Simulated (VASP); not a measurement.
# Al in VASP: settings compared, part 2 of 2

VASP 6.6.1. The steps go on from the part before.

## 4. Work function, PBEsol

INCAR

```
SYSTEM = Al
PREC     = Accurate       ! precision mode
ENCUT    = 520            ! plane-wave cutoff, eV
EDIFF    = 1E-6           ! SCF threshold, eV
ISMEAR   = 0              ! smearing method
SIGMA    = 0.1            ! smearing width, eV
LREAL    = .False.        ! projectors in reciprocal space
LASPH    = .True.         ! aspherical terms in the spheres
NELM     = 80             ! most SCF steps
ALGO     = Normal         ! electronic algorithm
ISIF     = 2              ! what is computed and relaxed
LWAVE    = .False.        ! write WAVECAR
LCHARG   = .True.         ! write CHGCAR
GGA      = PS             ! functional
LELF     = .True.         ! ELF
LVHAR    = .True.       
LVACPOTAV= .True.
```

KPOINTS

```
Automatic mesh
0
Gamma
  16 16 1
  0 0 0
```

POSCAR

```
Al
1.0
    2.8609540367      0.0000000000      0.0000000000
    1.4304770183      2.4776588748      0.0000000000
    0.0000000000      0.0000000000     32.6876735131
Al
9
Direct
    0.3333333333      0.3333333333      0.2141480028
    0.6666666667      0.6666666667      0.2856110021
    0.0000000000      0.0000000000      0.3570740014
    0.3333333333      0.3333333333      0.4285370007
    0.6666666667      0.6666666667      0.5000000000
    0.0000000000      0.0000000000      0.5714629993
    0.3333333333      0.3333333333      0.6429259986
    0.6666666667      0.6666666667      0.7143889979
    0.0000000000      0.0000000000      0.7858519972
```

Potentials or basis: VASP PAW PBE potentials, release 64 (Al).

Started as:

```
> cat potpaw_PBE.64/Al/POTCAR > POTCAR
> mpirun -np 1 vasp_std > vasp.out
```

OUTCAR:

```text
SYSTEM = Al
   PREC = Accurate
   ENCUT = 520
   EDIFF = 1E-6
   ISMEAR = 0
   LREAL = .False.
   LASPH = .True.
   NELM = 80
   ISIF = 2
   GGA = PS

 ion  position               nearest neighbor table
   1  0.333  0.333  0.214-   2 2.86   2 2.86   2 2.86
   2  0.667  0.667  0.286-   1 2.86   3 2.86   1 2.86   3 2.86   3 2.86   1 2.86
   3  0.000  0.000  0.357-   4 2.86   2 2.86   4 2.86   2 2.86   4 2.86   2 2.86
   4  0.333  0.333  0.429-   5 2.86   3 2.86   5 2.86   3 2.86   3 2.86   5 2.86
   5  0.667  0.667  0.500-   4 2.86   6 2.86   4 2.86   6 2.86   6 2.86   4 2.86
   6  0.000  0.000  0.571-   7 2.86   5 2.86   7 2.86   5 2.86   7 2.86   5 2.86
   7  0.333  0.333  0.643-   8 2.86   6 2.86   8 2.86   6 2.86   6 2.86   8 2.86
   8  0.667  0.667  0.714-   7 2.86   9 2.86   7 2.86   9 2.86   9 2.86   7 2.86
   9  0.000  0.000  0.786-   8 2.86   8 2.86   8 2.86

  LATTYP: Found a hexagonal cell.
 ALAT       =     2.8609540366
 C/A-ratio  =    11.4254451817

  Lattice vectors:

 A1 = (  -1.4304770183,  -2.4776588748,   0.0000000000)
 A2 = (   2.8609540367,   0.0000000000,   0.0000000000)
 A3 = (   0.0000000000,   0.0000000000,  32.6876735131)

Analysis of symmetry for initial positions (statically):
=====================================================================
 Subroutine PRICEL returns:
 Original cell was already a primitive cell.

 Routine SETGRP: Setting up the symmetry group for a
 hexagonal supercell.

 Subroutine GETGRP returns: Found 12 space group operations
 (whereof  6 operations were pure point group operations)
 out of a pool of 24 trial point group operations.

The static configuration has the point symmetry C_3v.
 The point group associated with its full space group is D_3d.

Analysis of symmetry for dynamics (positions and initial velocities):
=====================================================================
 Subroutine PRICEL returns:
 Original cell was already a primitive cell.

 Routine SETGRP: Setting up the symmetry group for a
 hexagonal supercell.

 Subroutine GETGRP returns: Found 12 space group operations
[... 148 lines left out ...]
   LRPA    =     F    only Hartree local field effects (RPA)
 non-spin polarized calculation
 Gauss-broadening in eV      SIGMA  =   0.10
  energy-cutoff  :      520.00
  volume of cell :      231.71
 maximum number of plane-waves:      6289
 NGX is ok and might be reduce to    24
   NGX = 11   NGY = 11   NGZ =121

 number of electron      27.0000000 magnetization

 Free energy of the ion-electron system (eV)
  ---------------------------------------------------
  entropy T*S    EENTRO =        -0.01231486
  ext. energy  EPLUGINS =         0.00000000
  ---------------------------------------------------
  free energy    TOTEN  =       -35.99672520 eV

  energy without entropy =      -35.98441035  energy(sigma->0) =      -35.99056777

 E-fermi :   3.6624     XC(G=0):  -7.1435

 val. band max:        3.6329960713   @ k =   0.2500   0.1250   0.0000
 cond. band min:       3.7109205063   @ k =   0.2500   0.0625   0.0000
 fundamental gap:      0.0779244350
 Fermi energy:         3.6624290867

 k-point     1 :       0.0000    0.0000    0.0000
  band No.  band energies     occupation
      1      -7.3713      2.00000
      2      -7.1333      2.00000
      3      -6.7513      2.00000
      4      -6.2240      2.00000
      5      -5.5500      2.00000
      6      -4.7372      2.00000
[... 481 lines left out ...]
      5      -2.1515      2.00000
      6      -1.3589      2.00000
[... 10 lines left out ...]
     17       4.9535      0.00000
     18       5.0180      0.00000

 [... further k-points ...]

------------------------ aborting loop because EDIFF is reached ----------------------------------------

  FORCE on cell =-STRESS in cart. coord.  units (eV):
  Direction    XX          YY          ZZ          XY          YZ          ZX
  --------------------------------------------------------------------------------------
  -------------------------------------------------------------------------------------
  Total       -2.9307603     -2.9307603     -1.0694310      0.0000000      0.0000000      0.0000000
  in kB      -20.2653671    -20.2653671     -7.3948087      0.0000000      0.0000000      0.0000000
  external PRESSURE =     -15.9751810 kB  Pullay stress =       0.0000000 kB

 VOLUME and BASIS-vectors are now :
 -----------------------------------------------------------------------------
  energy-cutoff  :      520.00
  volume of cell :      231.71
      direct lattice vectors                 reciprocal lattice vectors
     2.860954037  0.000000000  0.000000000     0.349533752 -0.201803406  0.000000000
     1.430477018  2.477658875  0.000000000     0.000000000  0.403606812  0.000000000
     0.000000000  0.000000000 32.687673513     0.000000000  0.000000000  0.030592572

 POSITION                                       TOTAL-FORCE (eV/Angst)
 -----------------------------------------------------------------------------------
      1.43048      0.82589      7.00000         0.000000      0.000000      0.022542
      2.86095      1.65177      9.33596         0.000000     -0.000000      0.069761
      0.00000      0.00000     11.67192        -0.000000     -0.000000     -0.038659
      1.43048      0.82589     14.00788        -0.000000      0.000000      0.004671
      2.86095      1.65177     16.34384         0.000000     -0.000000      0.000000
      0.00000      0.00000     18.67980         0.000000     -0.000000     -0.004671
      1.43048      0.82589     21.01576        -0.000000      0.000000      0.038659
      2.86095      1.65177     23.35171        -0.000000     -0.000000     -0.069761
      0.00000      0.00000     25.68767        -0.000000     -0.000000     -0.022542
 -----------------------------------------------------------------------------------
    total drift:                               -0.000000     -0.000000      0.000000

  FREE ENERGIE OF THE ION-ELECTRON SYSTEM (eV)
  ---------------------------------------------------
  free  energy   TOTEN  =       -35.9967252024 eV

  energy  without entropy=      -35.9844103451  energy(sigma->0) =      -35.99056777
```

It took 2.3 min on 1 thread of Intel Xeon 6975P-C (Granite Rapids), shared host; peak memory 0.4 GiB.

Results:

- Free energy: -35.9967 eV
- Largest force: 0.070 eV/Å

Forces in eV/Å, atoms in the order of the input:
```
Al   0.000  0.000  0.023
Al   0.000  0.000  0.070
Al   0.000  0.000 -0.039
Al   0.000  0.000  0.005
Al   0.000  0.000  0.000
Al   0.000  0.000 -0.005
Al   0.000  0.000  0.039
Al   0.000  0.000 -0.070
Al   0.000  0.000 -0.023
```

Caveat: the bands computed are all filled at some k points, so no gap is given; the PAW data sets were made with another functional, which shifts forces and pressure a little.

## 5. Summary

```csv
level,potentials or basis,largest force (eV/Å)
PBE,"VASP PAW PBE potentials, release 64 (Al)",0.07
LDA,"VASP PAW LDA potentials, release 64 (Al)",0.10
PBEsol,"VASP PAW PBE potentials, release 64 (Al)",0.07
```

Alike in all rows: task work function; no spin polarisation; cell as given; k mesh 16 × 16 × 1; cutoff (eV) 520; smearing gaussian 0.1 eV.

Caveats: the bands computed are all filled at some k points, so no gap is given; the PAW data sets were made with another functional, which shifts forces and pressure a little (some runs).

Total energies depend on the potentials used, so only differences within one code and one set of settings carry meaning.

A second look at the settings:

There is a warning in the output of the VASP run above:

```
Your highest band is occupied at some k-points! Unless you are
performing a calculation for an insulator or semiconductor, without
unoccupied bands, you have included TOO FEW BANDS!! Please increase
the parameter NBANDS in file INCAR to ensure that the highest band
is unoccupied at all k-points. It is always recommended to include
a few unoccupied bands to accelerate the convergence of
molecular-dynamics runs (even for insulators or semiconductors),
since the presence of unoccupied bands improves wavefunction
prediction and helps to suppress 'band-crossings'.
```

With 18 bands the highest one wasn't always empty. A run without an empty band can't tell whether further states should be occupied, and if they should, its results are off.

So the calculation was run again with this line in the INCAR, all else as before:

```
NBANDS = 26
```

The warning no longer appears.

|  | first run | second run |
| --- | --- | --- |
| energy per atom, σ → 0 (eV) | -3.9990 | -3.9990 |
| pressure (GPa) | -1.60 | -1.60 |
| largest force on an atom (eV/Å) | 0.070 | 0.070 |

Here the values hardly move, which could only be known by checking.

Both runs used VASP 6.6.1, the later one in a build with local bug fixes. The second took 254 s on one core of an Intel Xeon 6975P-C, on a shared host.
